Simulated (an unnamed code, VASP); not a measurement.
# Cross-check of Te2W between VASP and the unnamed code, part 2 of 2

One calculation is typed for both programs; each brings its own data sets. How far apart do they land? The cell is taken from a series of runs on this material, whose earlier steps may have relaxed, scaled, displaced or heated it; both programs get it as it stands.

VASP 6.6.1 and the unnamed code.

So far: The structure; VASP: zone-centre phonons, LDA.

## 3. The unnamed code: zone-centre phonons, LDA

Level of this step: the unnamed code beside VASP: Kohn-Sham DFT, plane waves, LDA (unnamed code).

The unnamed code runs on its PAW soft_1 files.

The same cell, functional (in two slightly different forms), mesh and smearing now go to the unnamed code, which takes its cutoff from its data sets.

Contents of input.yaml:

```yaml
crystal:
  lattice:
    - [3.3802419978, 0.0, 0.0]
    - [-1.6901209989, 2.927375441, 0.0]
    - [0.0, 0.0, 30.424]
  atoms:
    - { symbol: W, position: [0.0, 0.0, 0.328687878] }
    - { symbol: Te, position: [0.3333333333, 0.6666666667, 0.3902639623] }
    - { symbol: Te, position: [0.6666666667, 0.3333333333, 0.2671117937] }
  periodic: [true, true, false]
kpoints:
  mp_grid: { grid: [15, 15, 1] }
hamiltonian:
  xc: lda
  pseudopotentials: { kind: paw, paw: { folder: soft_1 }, xc_functional: pbe }
scf:
  occupations: { method: methfessel_paxton, width: 0.2 }
output:
  eigenvalues: true
phonons:
  method: dfpt
```

Command:

```console
> dft run input.yaml --threads 4 --pin off --max-ram 16384MiB --backend cpu --events-out ev --progress --plain --runs-dir out
```

Numbers of over 12 decimals in the logs are rounded to 6 here.

Output:

```text
Warning: crystal.symmetry: narrowed to the stabiliser of the run's FFT grids — unitary ops 12 → 6. A phonons.method: dfpt run fills in the rows of the dynamical matrix that it does not solve by its symmetry operations, which is exact only for operations that map its FFT grids onto themselves: filled in by any other, the frequencies could depend on the order in which like atoms are typed, or, by more than the grids' own error, on where the crystal sits among the grids' points. Excluded: 6 operations. The run can therefore solve more perturbations, solve them on more k-points, or both, and cost more. [rest of the remark cut]
Engine: dft, aarch64-unknown-linux-gnu
Pseudopotentials: kind: paw
Pseudopotential: W, paw, valence charge 14, recommended cutoff 420 eV (normal), soft_1/W.paw
Pseudopotential: Te, paw, valence charge 16, recommended cutoff 420 eV (normal), soft_1/Te.paw
Functional definition: SPW92
  exchange = slater_x
  correlation = pw_c
Crystal: 3 atoms, lattice volume = 301.053 Å³
Basis set: ecut = 420 eV, 5921 PW (Γ), exchange–correlation on 48×48×432 points (8 copies of the dense FFT grid, shifted against one another)
Bands: 28, of which v1, the nominal top of the filled ones, is band 23 counted from 1 (22 counted from 0)
Symmetry: 12 space group operations
k-points: 64 of 225 (irreducible under 2 space group operations, time reversal used)
Non-local potential: W, projectors of the file, l = 0: 3, l = 1: 2, l = 2: 2, l = 3: 1
Non-local potential: Te, projectors of the file, l = 0: 2, l = 1: 2, l = 2: 2, l = 3: 1
PAW form: soft (Blöchl's): semilocal exchange-correlation on the pseudo side does not see the compensation charge
PAW frozen core: W, regenerated for the run's functional, and the local potential with it (the file was generated under x = pbe(κ = 0.804, μ = 0.219515), c = pbe(β = 0.066725))
PAW frozen core: Te, regenerated for the run's functional, and the local potential with it (the file was generated under x = pbe(κ = 0.804, μ = 0.219515), c = pbe(β = 0.066725))
PAW one-centre angular grid: W, 590 points (default); XC on 64 Gauss nodes
PAW one-centre angular grid: Te, 590 points (default); XC on 64 Gauss nodes
Initial density: superposition of atomic densities (neutral atoms: chi_scale 0, normalization atom)
Initial wavefunctions: pseudopotential atomic-orbital guess
Functional: x = slater, c = lda
SCF iter   1: F=—  HF=-23785.429361 eV  |F-HF|=—  |Δ(HF+E_count)|=         —  Δρ=1.54e-2  dr2=3.95e0  ethr=3.10e-3  ⟨swp⟩=15.7  Hψ=13995  notcnv=0
preconditioner: auto → LDOS  [metal: Δε(μ)=0.123 eV  Ē_g=7.895 eV  σ=0.200 eV  W_gap=0.49  n_scr=18 (ndim 8)  ℏωp=9.1 eV  f_vac=0.735  D(μ)=0.68/eV (n_scr^D=6)  β→1.0]
SCF iter   2: F=—  HF=-23786.114672 eV  |F-HF|=—  |Δ(HF+E_count)|=   6.85e-1  S|Δr|=    0.00e0  Δρ=2.28e-2  dr2=1.09e1  ethr=3.10e-3  ⟨swp⟩=5.5  Hψ=5236  notcnv=0  defer=9  recentre
SCF iter   3: F=—  HF=-23784.860361 eV  |F-HF|=—  |Δ(HF+E_count)|=    1.25e0  S|Δr|=    0.00e0  Δρ=4.98e-3  dr2=3.99e-1  ethr=3.10e-3  ⟨swp⟩=5.6  Hψ=6100  notcnv=0  defer=10
SCF iter   4: F=—  HF=-23784.802582 eV  |F-HF|=—  |Δ(HF+E_count)|=   5.78e-2  S|Δr|=    0.00e0  Δρ=4.58e-4  dr2=2.20e-3  ethr=8.67e-4  ⟨swp⟩=2.9  Hψ=3260  notcnv=0  defer=13
SCF iter   5: F=—  HF=-23784.801643 eV  |F-HF|=—  |Δ(HF+E_count)|=   9.39e-4  S|Δr|=    0.00e0  Δρ=2.25e-4  dr2=2.51e-4  ethr=4.79e-6  ⟨swp⟩=4.4  Hψ=4428  notcnv=0  defer=13
SCF iter   6: F=—  HF=-23784.801576 eV  |F-HF|=—  |Δ(HF+E_count)|=   6.73e-5  S|Δr|=    0.00e0  Δρ=7.13e-5  dr2=2.93e-5  ethr=5.45e-7  ⟨swp⟩=4.1  Hψ=4334  notcnv=0  defer=13
SCF iter   7: F=—  HF=-23784.801571 eV  |F-HF|=—  |Δ(HF+E_count)|=   4.62e-6  S|Δr|=    0.00e0  Δρ=2.10e-5  dr2=5.95e-7  ethr=6.38e-8  ⟨swp⟩=3.8  Hψ=3741  notcnv=0  defer=13
SCF iter   8: F=—  HF=-23784.801566 eV  |F-HF|=—  |Δ(HF+E_count)|=   5.46e-6  S|Δr|=    0.00e0  Δρ=3.35e-6  dr2=3.38e-8  ethr=1.29e-9  ⟨swp⟩=4.0  Hψ=4241  notcnv=0  defer=13
SCF iter   9: F=—  HF=-23784.801566 eV  |F-HF|=—  |Δ(HF+E_count)|=   1.26e-7  S|Δr|=    0.00e0  Δρ=5.72e-7  dr2=6.73e-10  ethr=7.35e-11  ⟨swp⟩=3.6  Hψ=3503  notcnv=0  defer=13
SCF iter  10: F=—  HF=-23784.801566 eV  |F-HF|=—  |Δ(HF+E_count)|=   4.60e-9  S|Δr|=    0.00e0  Δρ=1.24e-7  dr2=5.45e-11  ethr=1.46e-12  ⟨swp⟩=4.1  Hψ=4647  notcnv=0  defer=13
SCF iter  11: F=-23784.801566 eV  HF=-23784.801566 eV  |F-HF|=3.64e-12  |Δ(HF+E_count)|=   1.14e-9  S|Δr|=    0.00e0  Δρ=1.51e-8  dr2=9.58e-13  ethr=1.00e-12  ⟨swp⟩=18.6  Hψ=15213  notcnv=0
SCF 1 converged in 11 iterations: F = -23784.801566 eV  dr2 = 9.58e-13
  greatest PAW one-centre occupation: 0.999 electrons in one spin orbital (limit 2), on the W atom at site 0 (counted from 0), in its partial waves of l = 0
DFPT response loops at Γ: preconditioner auto → none (partly filled bands, converged f_vac=0.738); β = 0.50; Broyden in place of MSR1
SCF converged after 11 iterations
Stability not checked: this state was not tested for a lower state beside it, because cold or Methfessel-Paxton smearing, or corrected tetrahedra, fill the levels in a way that the test cannot read (fill_not_monotonic; see scf.lower_state_search)
Free energy (F): -23784.801566 eV
Harris-Foulkes:  -23784.801566 eV  (|F-HF|=3.64e-12)
Internal energy: -23784.807978 eV  (E = F + TS)
E sigma→0 (E₀):  -23784.803169 eV
Entropy (-TS):   0.006412 eV (2.137 meV/atom)
Fermi energy:    -4.248221 eV
--- Per-component energies (eV) ---
  E_band       = -1416.227303
  E_kinetic    = 774.415540
  E_local      = -114074.720371  (includes V_loc(G=0)·N_el)
  E_nonlocal   = 125.287017
  E_hartree    = 56582.211699
  E_xc         = -511.165390
  E_vxc        = -438.457694  (∫ρ·V_xc dr)
  E_paw        = -17364.055818  (= ΣΔE_a)
  E_vpaw       = -967.175409  (= ΣTr[D̂ρ^β])
  E_aug_tail   = 0.000289  (compensation charges beyond the density's cutoff)
  E_ewald      = 50681.578524
  E_core_change = 1.640534  (= ΣΔE_core)
  E_smearing   = 0.006412  (= −TS)
  E_closure    = 0.000000  (closes the sum)
  Σ components = -23784.801566   (vs F -23784.801566, Δ=0.00e0)
--- Band table (eV; the first three rows and the last of 64) ---
  k-point 0: bands = [... 19 lower, -6.7356, -5.9465, -4.8214, -4.8214, -2.4928, -2.4928, -0.9146 (-0.9156°), -0.5863, ... 1 higher]
  k-point 1: bands = [... 19 lower, -6.6658, -5.9374, -4.9834, -4.9343, -2.8447, -2.4524, -0.7926 (-0.7937°), -0.6786, ... 1 higher]
  k-point 2: bands = [... 19 lower, -6.6075, -6.0278, -5.4374, -5.1718, -3.3948, -2.4267, -1.5296 (-1.5296°), -0.5434, ... 1 higher]
  k-point 63: bands = [... 19 lower, -8.1115, -7.8828, -7.0014, -4.5367, -4.0549, -2.8043, -2.4072, -0.7554, ... 1 higher]
  ° read free of the cell's end (the report's vacuum.weakly_bound_levels)
--- Phonons (Γ-DFPT): 6 representative perturbations + reference, on 64 of 225 k-points (Σ response iterations 26) ---
  ASR residual: 3.654e-5 → 0.000e0 eV/Å²; symmetrization residual: 6.940e-5 eV/Å²
  The last average, over the group as it would stand without the narrowing to the FFT grids, took up to 2.300e-5 eV/Å² of the zone centre's force constants
  ASR residual per site (eV/Å²): 3.65e-5 3.43e-5 9.82e-6
  Γ frequencies (cm⁻¹): 0.00 0.00 0.00 118.80 118.80 156.83 156.83 172.47 217.70
  non-analytic LO–TO correction: not included (Born effective charges unavailable; polar crystals: no LO–TO splitting at Γ)
```

Elapsed: 95 s, on 4 threads of Arm Neoverse V2, shared host; peak memory 1.8 GiB.

## 4. Differences

Known differences besides the potentials themselves: the two LDA forms differ slightly; the unnamed code cuts the interaction across the vacuum, VASP repeats the sheet with a dipole correction (LDIPOL); the data sets hold 46 valence electrons in the unnamed code (on its PAW soft_1 files) and 18 in VASP; the cutoff is 420 eV in the unnamed code and 600 eV in VASP; VASP's log shows a relativistic correction to its local exchange, the unnamed code's none. Total energies have different zeros and are not compared.

Compared:

```csv
quantity,unnamed code,VASP,difference
frequency 1 of the sorted lists (cm⁻¹),0.0,-28.7,+28.7
```

That frequency is where the two lists differ most. Here are all the zone-centre modes by rising frequency (cm⁻¹; imaginary ones negative). Three are rigid translations and should lie at zero:

```csv
program,modes
unnamed code,"0.0, 0.0, 0.0, 118.8, 118.8, 156.8, 156.8, 172.5, 217.7"
VASP,"-28.7, 0.0, 0.0, 118.7, 118.7, 156.3, 156.3, 174.0, 224.0"
```

Not compared: the zone-centre modes one by one (VASP has an acoustic mode far from zero). Where the cell holds vacuum, a pressure given here is an average over it and none of the material.

## 5. Summary of results

* difference in frequency 1 of the sorted lists (zone-centre phonons, LDA): 29 cm⁻¹

In words: The difference in frequency 1 of the sorted lists is 29 cm⁻¹ (zone-centre phonons, LDA). The data sets hold unlike numbers of valence electrons (46 in the unnamed code and 18 in VASP), so part of the differences may come from the potentials. What causes the difference of the zone-centre phonons, LDA pair stays open here. Such differences can come from data sets, numerical settings and the points named under the comparisons, not from the functional's error against experiment.

## A fault in the set-up: the dipole correction in a response run

The run discussed here is shown in an earlier part, not in this one.

The input of VASP's phonon run of Te2W at LDA combines linear response (IBRION = 8) with the dipole correction (LDIPOL). VASP doesn't warn of that, but in this version the combination can spoil the modes that move atoms along the normal. The modes show it: a free slab can be moved in any direction at no cost, so three of them must be zero, yet only two lie within 10 cm⁻¹ of zero.

The rerun leaves the dipole correction out. Changes to INCAR:

```diff
-LDIPOL = .TRUE.
-IDIPOL = 3
-DIPOL = 0.5 0.5 0.329
-LVHAR = .TRUE.
-KPAR = 2
+KPAR = 8
```

KPAR shares the k points among the ranks. Before and after:

| run | LDIPOL |
| --- | --- |
| first run | on |
| rerun | off |
| finite displacements | on |

The modes in cm⁻¹, with imaginary ones negative and each column sorted, so that a row need not be the same vibration throughout:

| no. | first run | rerun | finite displacements | unnamed code, unchanged |
| --- | --- | --- | --- | --- |
| 1 | -28.7 | 0.0 | 0.0 | 0.0 |
| 2 | 0.0 | 0.0 | 0.0 | 0.0 |
| 3 | 0.0 | 0.0 | 0.0 | 0.0 |
| 4 | 118.7 | 118.7 | 118.7 | 118.8 |
| 5 | 118.7 | 118.7 | 118.7 | 118.8 |
| 6 | 156.3 | 156.3 | 156.3 | 156.8 |
| 7 | 156.3 | 156.3 | 156.3 | 156.8 |
| 8 | 174.0 | 173.9 | 173.9 | 172.5 |
| 9 | 224.0 | 217.0 | 217.0 | 217.7 |

Finite displacements (IBRION = 6) are an independent check, and do work with the dipole correction. Row by row, the rerun and that check differ by at most 0.1 cm⁻¹. The first run was on 2 MPI ranks of Intel Xeon Platinum 8259CL at 2.50GHz (Skylake/Cascade Lake), shared host. The new runs used another build of VASP 6.6.1, on 8 MPI ranks of AMD EPYC (Zen 3) in a virtual machine, shared host.

Row by row, the first run and the rerun differ most at no. 1 (-28.7 against 0.0 cm⁻¹) and no. 9 (224.0 against 217.0 cm⁻¹). Row by row, the rerun and the unnamed code differ by at most 1.5 cm⁻¹. These values supersede the first ones. Other numbers and conclusions above still rest on the first settings, and may be off too.

[Lines on the potential files, build, host, timing and source positions are cut from VASP's logs without a mark.]

[Logs are printed without paths, hosts, clocks, repeated set-up lines and the standing remarks that a program may print on its own settings, such as how far it seeks lower states.]

[Hosts, paths, dates, database ids (printed as entryN), source tags and the programs' standing remarks are cut or masked in the printed files.]

[VASP runs that did not converge can be left out without a line of their own.]
